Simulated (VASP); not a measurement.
# ZrS2 (P-3m1) in VASP: G0W0 quasiparticle levels with LDA

Aim: the G0W0 quasiparticle levels of ZrS2 with LDA.

Everything below comes from runs of VASP 6.6.1. Logs are shortened: lines on timing, memory, paths and dates and some standing lists are left out, and cuts for length are marked.

**1. The cell of the first run**

The structure is trigonal, space group P-3m1 (No. 164). The conventional cell has a = 3.674 Å, b = 3.674 Å, c = 5.857 Å, α = 90.00°, β = 90.00°, γ = 120.00°. Within 3.4 Å of Zr (site symmetry -3m) lie 6 S at 2.57 Å. Within 3.4 Å of S (site symmetry 3m) lie 3 Zr at 2.57 Å.

**2. G0W0 quasiparticle levels, LDA**

POSCAR

```
ZrS2
1.0
    3.6743990828      0.0000000000      0.0000000000
   -1.8371995414      3.1821229494      0.0000000000
    0.0000000000      0.0000000000      5.8568562426
Zr S
1 2
Direct
    0.0000000000      0.0000000000      0.0000000000
    0.3333333333      0.6666666667      0.2462324613
    0.6666666667      0.3333333333      0.7537675387
```

INCAR.step1

```
SYSTEM = ZrS2
PREC = Accurate
ENCUT = 500
EDIFF = 1E-8
ISMEAR = 0
SIGMA = 0.01
LREAL = .FALSE.
LASPH = .TRUE.
NELM = 60
ALGO = Normal
LWAVE = .TRUE.
LCHARG = .FALSE.
```

INCAR.step2

```
SYSTEM = ZrS2
PREC = Accurate
ENCUT = 500
EDIFF = 1E-8
ISMEAR = 0
SIGMA = 0.01
LREAL = .FALSE.
LASPH = .TRUE.
NELM = 1
ALGO = Exact
LWAVE = .TRUE.
LCHARG = .FALSE.
NBANDS = 42
LOPTICS = .TRUE.
ISTART = 1
```

INCAR.step3

```
SYSTEM = ZrS2
PREC = Accurate
ENCUT = 500
EDIFF = 1E-8
ISMEAR = 0
SIGMA = 0.01
LREAL = .FALSE.
LASPH = .TRUE.
ALGO = EVGW0
LWAVE = .FALSE.
LCHARG = .FALSE.
NELMGW = 1
NBANDS = 42
ENCUTGW = 60
NOMEGA = 48
PRECFOCK = Fast
ISTART = 1
NBANDSGW = 20
```

KPOINTS

```
Automatic mesh
0
G
  6 6 2
  0 0 0
```

Potentials or basis: VASP PAW LDA potentials, release 64 (Zr_sv_GW, S_GW).

On the command line:

```bash
$ cat potpaw_LDA.64/Zr_sv_GW/POTCAR potpaw_LDA.64/S_GW/POTCAR > POTCAR
$ cp INCAR.step1 INCAR
$ mpirun -np 1 vasp_std > vasp.out
$ cp INCAR.step2 INCAR
$ mpirun -np 1 vasp_std > vasp.out
$ cp INCAR.step3 INCAR
$ mpirun -np 1 vasp_std > vasp.out
```

OUTCAR:

```text
SYSTEM = ZrS2
   PREC = Accurate
   ENCUT = 500
   EDIFF = 1E-8
   ISMEAR = 0
   LREAL = .FALSE.
   LASPH = .TRUE.
   NELMGW = 1
   ENCUTGW = 60
   PRECFOCK = Fast
   ISTART = 1

 ion  position               nearest neighbor table
   1  0.000  0.000  0.000-
   2  0.333  0.667  0.246-
   3  0.667  0.333  0.754-

  LATTYP: Found a hexagonal cell.
 ALAT       =     3.6743990828
 C/A-ratio  =     1.5939630156

  Lattice vectors:

 A1 = (   3.6743990828,   0.0000000000,   0.0000000000)
 A2 = (  -1.8371995414,   3.1821229494,   0.0000000000)
 A3 = (   0.0000000000,   0.0000000000,   5.8568562426)

Analysis of symmetry for initial positions (statically):
=====================================================================
 Subroutine PRICEL returns:
 Original cell was already a primitive cell.

 Routine SETGRP: Setting up the symmetry group for a
 hexagonal supercell.

 Subroutine GETGRP returns: Found 12 space group operations
 (whereof 12 operations were pure point group operations)
 out of a pool of 24 trial point group operations.

The static configuration has the point symmetry D_3d.

Analysis of symmetry for dynamics (positions and initial velocities):
=====================================================================
 Subroutine PRICEL returns:
 Original cell was already a primitive cell.

 Routine SETGRP: Setting up the symmetry group for a
 hexagonal supercell.

 Subroutine GETGRP returns: Found 12 space group operations
 (whereof 12 operations were pure point group operations)
 out of a pool of 24 trial point group operations.

The dynamic configuration has the point symmetry D_3d.

 Subroutine INISYM returns: Found 12 space group operations
 (whereof 12 operations are pure point group operations),
 and found     1 'primitive' translations

----------------------------------------------------------------------------------------

                                     Primitive cell

  volume of cell :      68.4806

  direct lattice vectors                    reciprocal lattice vectors
     3.674399083  0.000000000  0.000000000     0.272153345  0.157127807  0.000000000
    -1.837199541  3.182122949  0.000000000     0.000000000  0.314255614  0.000000000
     0.000000000  0.000000000  5.856856243     0.000000000  0.000000000  0.170740062

  length of vectors
     3.674399083  3.674399083  5.856856243     0.314255614  0.314255614  0.170740062

  position of ions in fractional coordinates (direct lattice)
     0.000000000  0.000000000  0.000000000
     0.333333333  0.666666667  0.246232461
     0.666666667  0.333333333  0.753767539

  ion indices of the primitive-cell ions
   primitive index   ion index
                 1           1
                 2           2
                 3           3

----------------------------------------------------------------------------------------

 KPOINTS: Automatic mesh

Automatic generation of k-mesh.
 Grid dimensions read from file:
 generate k-points for:    6    6    2

 Generating k-lattice:

  Cartesian coordinates                     Fractional coordinates (reciprocal lattice)
     0.045358891  0.026187968  0.000000000     0.166666667 -0.000000000  0.000000000
     0.000000000  0.052375936  0.000000000     0.000000000  0.166666667  0.000000000
     0.000000000  0.000000000  0.085370031     0.000000000  0.000000000  0.500000000

  Length of vectors
     0.052375936  0.052375936  0.085370031

  Shift w.r.t. Gamma in fractional coordinates (k-lattice)
     0.000000000  0.000000000  0.000000000

 Subroutine IBZKPT returns following result:
 ===========================================

 Found     14 irreducible k-points:

 Following reciprocal coordinates:
            Coordinates               Weight
  0.000000  0.000000  0.000000      1.000000
  0.166667  0.000000  0.000000      6.000000
  0.333333  0.000000  0.000000      6.000000
  0.500000 -0.000000  0.000000      3.000000
  0.166667  0.166667  0.000000      6.000000
  0.333333  0.166667  0.000000     12.000000
  0.333333  0.333333  0.000000      2.000000
  0.000000  0.000000  0.500000      1.000000
  0.166667  0.000000  0.500000      6.000000
  0.333333  0.000000  0.500000      6.000000
  0.500000 -0.000000  0.500000      3.000000
  0.166667  0.166667  0.500000      6.000000
  0.333333  0.166667  0.500000     12.000000
  0.333333  0.333333  0.500000      2.000000
   k-points           NKPTS =     14   k-points in BZ     NKDIM =     72   number of bands    NBANDS=     42
   number of dos      NEDOS =    301   number of ions     NIONS =      3
   total plane-waves  NPLWV =  37632
   dimension x,y,z NGX =    28 NGY =   28 NGZ =   48
   dimension x,y,z NGXF=    56 NGYF=   56 NGZF=   96
   ions per type =               1   2
   NGX,Y,Z   is equivalent  to a cutoff of  12.67, 12.67, 13.62 a.u.
   NGXF,Y,Z  is equivalent  to a cutoff of  25.34, 25.34, 27.25 a.u.
 SYSTEM =  ZrS2
   PREC   = accura    normal or accurate (medium, high low for compatibility)
   ISTART =      1    job   : 0-new  1-cont  2-samecut
   ICHARG =      0    charge: 1-file 2-atom 10-const
   ISPIN  =      1    spin polarized calculation?
   LNONCOLLINEAR =      F non collinear calculations
   LSORBIT =      F    spin-orbit coupling
   LASPH  =      T    aspherical Exc in radial PAW
   ENCUT  =  500.0 eV  36.75 Ry    6.06 a.u.   6.70  6.70 10.68*2*pi/ulx,y,z
   NELM   =     60;   NELMIN=  2; NELMDL=  0     # of ELM steps
   EDIFF  = 0.1E-07   stopping-criterion for ELM
   LREAL  =      F    real-space projection
   EDIFFG = 0.1E-06   stopping-criterion for IOM
   NSW    =      0    number of steps for IOM
   IBRION =     -1    ionic relax: 0-MD 1-quasi-New 2-CG
   NFREE  =      0    steps in history (QN), initial steepest desc. (CG)
   ISIF   =      0    stress and relaxation
   ISYM   =      3    0-nonsym 1-usesym 2-fastsym
   POTIM  = 0.5000    time-step for ionic-motion
   TEBEG  =    0.0;   TEEND  =   0.0 temperature during run
   PSTRESS=    0.0 pullay stress
   NELECT =      24.0000    total number of electrons
   NUPDOWN=      -1.0000    fix difference up-down
   EMIN   =  10.00;   EMAX   =-10.00  energy-range for DOS
   EFERMI =   0.00;   METHOD = LEGACY
   ISMEAR =     0;   SIGMA  =   0.01  broadening in eV -4-tet -1-fermi 0-gaus
   EFERMI_NEDOS =   21; number of points for ismear=-14 and -15
   IALGO  =     38    algorithm
   IMIX   =      4    mixing-type and parameters
     AMIX     =   0.40;   BMIX     =  1.00
     AMIX_MAG =   1.60;   BMIX_MAG =  1.00
  volume/ion in A,a.u.               =      22.83       154.04
  Fermi-wavevector in a.u.,A,eV,Ry     =   1.154222  2.181163 18.126064  1.332228
  Thomas-Fermi vector in A             =   2.290860
   LORBIT       =      0    0 simple, 1 ext, 2 COOP (PROOUT), +10 PAW based schemes
   GGA     = CA    functional components
   LHFCALC =     T    Hartree Fock is set to
   PRECFOCK=fast      Normal, Fast or Accurate (Low or Medium for compatibility)
   ENCUT4O =  -1.0   cutoff for four orbital integrals eV
   NKREDX  =     1    reduce k-point grid by
   NKREDY  =     1    reduce k-point grid by
   NKREDZ  =     1    reduce k-point grid by
   AEXX    =    1.0000 exact exchange contribution
   HFSCREEN=    0.0000 screening length (either q_TF or 0.3 A-1)
   HFSCREENC=   0.0000 screening length for correlation (either q_TF or 0.3 A-1)
   ENCUTFOCK=  -1.0 apply spherical cutoff to Coloumb kernel
   IVDW    =     0    specifies the selected vdW correction
   LEPSILON=     F    determine dielectric tensor
   LRPA    =     F    only Hartree local field effects (RPA)
   LRPAFORCE           =     F    calculate RPA forces
   ENCUTGW             =  60.0    cutoff for response function in eV
   ENCUTGWSOFT         =  48.0    soft cutoff for Coulomb kernel in GW response function in eV
   ENCUTLF             =  -1.0    cutoff for local field effects
   NELMGW              =     1    number of iterations in solving QP/BSE equation
   NELMHF              =     1    number of iterations in the inner HF iteration
   NKREDLFX            =     1    NKREDLFY  =   1   NKREDLFZ  =   1
 non-spin polarized calculation
 Gauss-broadening in eV      SIGMA  =   0.01
  energy-cutoff  :      500.00
  volume of cell :       68.48
 maximum number of plane-waves:      1785
 NGX is ok and might be reduce to    28
  NGX = 16; NGY = 16; NGZ = 28
   NGX = 13   NGY = 13   NGZ = 21
 maximum number of plane-waves:        80
 NGX is ok and might be reduce to    10

 QP shifts <psi_nk| G(iteration)W_0 |psi_nk>: iteration 1
 for sc-GW calculations column KS-energies equals QP-energies in previous step
 and V_xc(KS)=  KS-energies - (<T + V_ion + V_H > + <T+V_H+V_ion>^1  + <V_x>^1)

 k-point   1 :       0.0000    0.0000    0.0000
  band No.  KS-energies  QP-energies   sigma(KS)   V_xc(KS)     V^pw_x(r,r')   Z            occupation Imag(sigma)

      1     -44.3597     -45.9971     -23.2510     -20.5348     -34.2193       0.6028       2.0000       1.6177
      2     -22.5833     -23.2672     -20.3672     -19.3461     -27.5007       0.6698       2.0000       1.0386
      3     -22.4333     -23.1399     -20.5735     -19.5320     -27.5509       0.6784       2.0000       0.8738
      4     -22.4333     -23.1399     -20.5735     -19.5320     -27.5509       0.6784       2.0000       0.8738
      5      -8.3070      -8.2690     -13.1843     -13.2416     -21.1710       0.6628       2.0000       1.7304
      6      -6.7693      -6.7562     -14.0624     -14.0820     -21.4202       0.6699       2.0000       1.3528
[... 12 lines left out ...]
     19       9.9617      11.1316      -8.4323      -9.8901      -4.9108       0.8025       0.0000      -0.3146
     20      13.7108      15.2766      -8.6452     -10.6221      -4.7306       0.7921       0.0000      -0.4231

 k-point   2 :       0.1667    0.0000    0.0000
  band No.  KS-energies  QP-energies   sigma(KS)   V_xc(KS)     V^pw_x(r,r')   Z            occupation Imag(sigma)

      1     -44.3545     -45.9957     -23.2530     -20.5385     -34.2199       0.6046       2.0000       1.6222
      2     -22.5687     -23.2606     -20.3941     -19.3635     -27.5050       0.6714       2.0000       1.0098
      3     -22.5008     -23.1976     -20.4887     -19.4577     -27.5426       0.6759       2.0000       0.9372
      4     -22.4477     -23.1546     -20.5606     -19.5174     -27.5508       0.6776       2.0000       0.8823
      5      -8.0283      -8.0036     -13.3457     -13.3831     -21.1917       0.6635       2.0000       1.6489
      6      -6.8440      -6.8142     -14.0322     -14.0769     -21.4392       0.6677       2.0000       1.3653
[... 12 lines left out ...]
     19      11.5999      13.0361      -9.5041     -11.3246      -5.5974       0.7889       0.0000      -0.4345
     20      13.4827      14.9865      -8.8130     -10.7123      -4.7486       0.7918       0.0000      -0.5078

 k-point   3 :       0.3333    0.0000    0.0000
  band No.  KS-energies  QP-energies   sigma(KS)   V_xc(KS)     V^pw_x(r,r')   Z            occupation Imag(sigma)

      1     -44.3447     -45.9951     -23.2571     -20.5469     -34.2211       0.6090       2.0000       1.6318
      2     -22.6341     -23.3169     -20.3269     -19.3164     -27.5291       0.6757       2.0000       1.0673
      3     -22.5385     -23.2464     -20.4529     -19.4000     -27.5150       0.6724       2.0000       0.9479
      4     -22.4765     -23.1849     -20.5344     -19.4888     -27.5497       0.6775       2.0000       0.8986
      5      -7.4460      -7.4196     -13.6914     -13.7313     -21.3019       0.6625       2.0000       1.4956
      6      -6.9494      -6.9070     -13.9938     -14.0576     -21.4428       0.6647       2.0000       1.3829
[... 12 lines left out ...]
     19      12.3657      13.9149      -9.3371     -11.2926      -5.2803       0.7923       0.0000      -0.4817
     20      13.1957      14.4679      -8.3685      -9.9784      -4.3201       0.7903       0.0000      -0.4755
[... 217 lines left out ...]
 k-point  13 :       0.3333    0.1667    0.5000
  band No.  KS-energies  QP-energies   sigma(KS)   V_xc(KS)     V^pw_x(r,r')   Z            occupation Imag(sigma)

      1     -44.3399     -45.9970     -23.2589     -20.5515     -34.2219       0.6120       2.0000       1.6370
      2     -22.6640     -23.3475     -20.2982     -19.2871     -27.5285       0.6759       2.0000       1.0910
      3     -22.5294     -23.2312     -20.4662     -19.4247     -27.5324       0.6738       2.0000       0.9466
      4     -22.5219     -23.2365     -20.4861     -19.4273     -27.5292       0.6749       2.0000       0.9206
      5      -7.2247      -7.1603     -13.8158     -13.9133     -21.4188       0.6609       2.0000       1.4511
      6      -6.8731      -6.8514     -14.0855     -14.1178     -21.4387       0.6685       2.0000       1.3491
[... 12 lines left out ...]
     19      12.1488      13.6446      -9.1614     -11.0457      -5.2314       0.7939       0.0000      -0.4314
     20      13.3663      14.8406      -8.9415     -10.8114      -4.8567       0.7884       0.0000      -0.5106

 k-point  14 :       0.3333    0.3333    0.5000
  band No.  KS-energies  QP-energies   sigma(KS)   V_xc(KS)     V^pw_x(r,r')   Z            occupation Imag(sigma)

      1     -44.3373     -46.0006     -23.2600     -20.5534     -34.2222       0.6145       2.0000       1.6394
      2     -22.6155     -23.3072     -20.3628     -19.3396     -27.5339       0.6760       2.0000       1.0366
      3     -22.6155     -23.3072     -20.3628     -19.3396     -27.5339       0.6760       2.0000       1.0366
      4     -22.5174     -23.2385     -20.4914     -19.4252     -27.5211       0.6763       2.0000       0.9089
      5      -6.9796      -6.9319     -14.0002     -14.0721     -21.4559       0.6640       2.0000       1.3839
      6      -6.9796      -6.9319     -14.0002     -14.0721     -21.4559       0.6640       2.0000       1.3839
[... 12 lines left out ...]
     19      12.8282      14.3665      -9.5883     -11.5400      -5.3315       0.7882       0.0000      -0.5523
     20      12.8282      14.3665      -9.5883     -11.5400      -5.3315       0.7882       0.0000      -0.5523
```

Run time: 6.5 min. Hardware: 1 thread of Intel Xeon 6975P-C, shared host; peak memory 1.2 GiB.

What came out:

```yaml
Band_gap_on_the_k_mesh_mean-field_level: 0.76 eV, indirect (least direct gap 1.38 eV)
Quasiparticle_gap: 1.92 eV
Least_direct_quasiparticle_gap: 2.78 eV
```

Caveat: the k points lie up to 0.54 Å⁻¹ apart; screening cutoff and mesh are small and nothing is extrapolated, so the quasiparticle values aren't converged. A k mesh can miss the band edges.

A second look at the settings:

There is a warning in the output of the VASP run above:

```
Automatic setting of frequency mesh for GW failed. Frequency mesh
properly not suitable for determining QP energies. Consider
increasing number of kpoints.
```

The frequency grid, with NOMEGA = 48 and OMEGAMAX left to VASP, is too coarse for a Kohn–Sham gap of 0.76 eV. By default VASP stretches the grid to reach the deepest valence level, and Zr_sv_GW holds deep semicore states, so few points are left for the transitions near the gap. The warning speaks of k-points, but it appears when OMEGAMAX/NOMEGA is more than about half the Kohn–Sham gap, and a denser frequency grid ends it on the same k mesh.

The run was repeated with these lines in the INCAR, and nothing else changed:

```
NOMEGA = 96
OMEGAMAX = 30
```

The warning no longer appears. A third run, with NOMEGA = 192, tests whether that is enough.

|  | first run | second run | third run |
| --- | --- | --- | --- |
| quasiparticle gap (eV) | 1.92 | 1.77 | 1.74 |
| least direct quasiparticle gap (eV) | 2.78 | 2.62 | 2.58 |

The coarse grid made the gap 0.15 eV wider than the second run's. Refining further moves it by only 0.03 eV, so about 1.74 eV is the value to keep from these settings. The k mesh, the bands and the response cutoff are unchanged, so this says nothing about their convergence.

All runs used VASP 6.6.1, the later ones in a build with local bug fixes that don't change this comparison. The second took 8.3 min on one core of an Intel Xeon Platinum 8375C, on a shared host.
